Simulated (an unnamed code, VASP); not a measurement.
**BTe in VASP and in the unnamed code**

Contents of INCAR:

```
SYSTEM = BTe
  PREC = Accurate
  ENCUT = 500
  EDIFF = 1E-7
  ISMEAR = 0
  SIGMA = 0.1
  LREAL = .FALSE.
  LASPH = .TRUE.
  NELM = 120
  ALGO = Normal
  ISIF = 3
  LWAVE = .FALSE.
  LCHARG = .FALSE.
  GGA = PE
  IBRION = 2
  NSW = 90
  EDIFFG = -0.04
  GGA_COMPAT = .FALSE.
  NELMIN = 4
```

File KPOINTS:

```
Automatic mesh
0
G
  6 6 6
  0 0 0
```

File POSCAR:

```
BTe
1.0
    3.4320604108      0.0000000000      0.0000000000
    0.0000000000      3.4320604108      0.0000000000
    0.0000000000      0.0000000000      3.4320604108
B Te
1 1
Direct
    0.0000000000      0.0000000000      0.0000000000
    0.5000000000      0.5000000000      0.5000000000
```

Input for the unnamed code:

```yaml
crystal:
  lattice:
    - [3.4320604108, 0.0, 0.0]
    - [0.0, 3.4320604108, 0.0]
    - [0.0, 0.0, 3.4320604108]
  atoms:
    - { symbol: B, position: [0.0, 0.0, 0.0] }
    - { symbol: Te, position: [0.5, 0.5, 0.5] }
basis:
  ecutwfc: 420
kpoints:
  mp_grid: { grid: [6, 6, 6] }
hamiltonian:
  xc: pbe
scf:
  occupations: { method: gaussian, width: 0.1 }
  lower_state_search: "off"
output:
  forces: true
  stress: true
  eigenvalues: true
relax:
  adjacent_minimum: "off"
  f_tol: 0.04
  max_steps: 70
  cell: { stress_tol: 0.4 }
```

Alike in both runs: task relaxation of cell and atoms; functional PBE; k mesh 6 × 6 × 6; occupations gaussian, width 0.1 eV; no spin polarisation.

|  | VASP | unnamed code |
| --- | --- | --- |
| version | VASP 6.6.1 | unnamed code |
| potentials or method | VASP PAW PBE potentials, release 64 (B, Te) | scalar-relativistic, plane waves, PAW |
| plane-wave cutoff (eV) | 500 | 420 |
| valence electrons in the cell | 9 | 19 |

|  | VASP | unnamed code | unnamed code less VASP |
| --- | --- | --- | --- |
| gap on the k mesh at the Fermi level, each at its own relaxed structure (eV) | none | none | - |
| relaxed volume (Å³/atom) | 16.85 | 16.95 | +0.101 |
| relaxed length of the cell vector where the two differ most in proportion (Å) | 3.230 | 3.236 | +0.0065 |

A gap of «none» marks a metal or a gap that the smearing closes. VASP's potentials hold 9 valence electrons a cell and the unnamed code's 19, so a difference there can come from the potentials and not from the codes.

Spin-orbit coupling is off throughout. Noted on VASP's run: the volume moved by over 15 %; too few bands were computed for a metal, which may touch its energy and stress.

Run times:

|  | VASP | unnamed code |
| --- | --- | --- |
| wall time | not given | 4.3 s |
| run on | 1 core | 1 thread |
| processor | Intel Xeon 8481C | Intel Xeon 6975P-C (Granite Rapids) |
| launch command | `mpirun -np 1 vasp_std > vasp.out` | `dft run input.yaml --threads 1 --pin off --max-ram 2560MiB --backend cpu --events-out ev --progress --plain --runs-dir out` |

Each run was timed once on a host shared with other jobs, which can slow it. The unnamed code's time covers its whole relaxation, of 5 steps. The unnamed code was a development build. These times show the scale of the cost.

A closer look at the VASP input:

There is a warning in the output of the VASP run above:

```
Your highest band is occupied at some k-points! Unless you are
performing a calculation for an insulator or semiconductor, without
unoccupied bands, you have included TOO FEW BANDS!! Please increase
the parameter NBANDS in file INCAR to ensure that the highest band
is unoccupied at all k-points. It is always recommended to include
a few unoccupied bands to accelerate the convergence of
molecular-dynamics runs (even for insulators or semiconductors),
since the presence of unoccupied bands improves wavefunction
prediction and helps to suppress 'band-crossings'.
```

With 8 bands the highest one wasn't always empty. A run without an empty band can't tell whether further states should be occupied, and if they should, its results are off.

The run was repeated with this line in the INCAR, all else as before:

```
NBANDS = 14
```

The warning no longer appears.

|  | first run | second run |
| --- | --- | --- |
| relaxed volume per atom (Å³) | 16.85 | 16.85 |
| relaxed length of the first cell vector (Å) | 3.230 | 3.230 |

Here the values hardly move, which could only be known by checking.

Both runs used VASP 6.6.1, the later one in a build with local bug fixes.
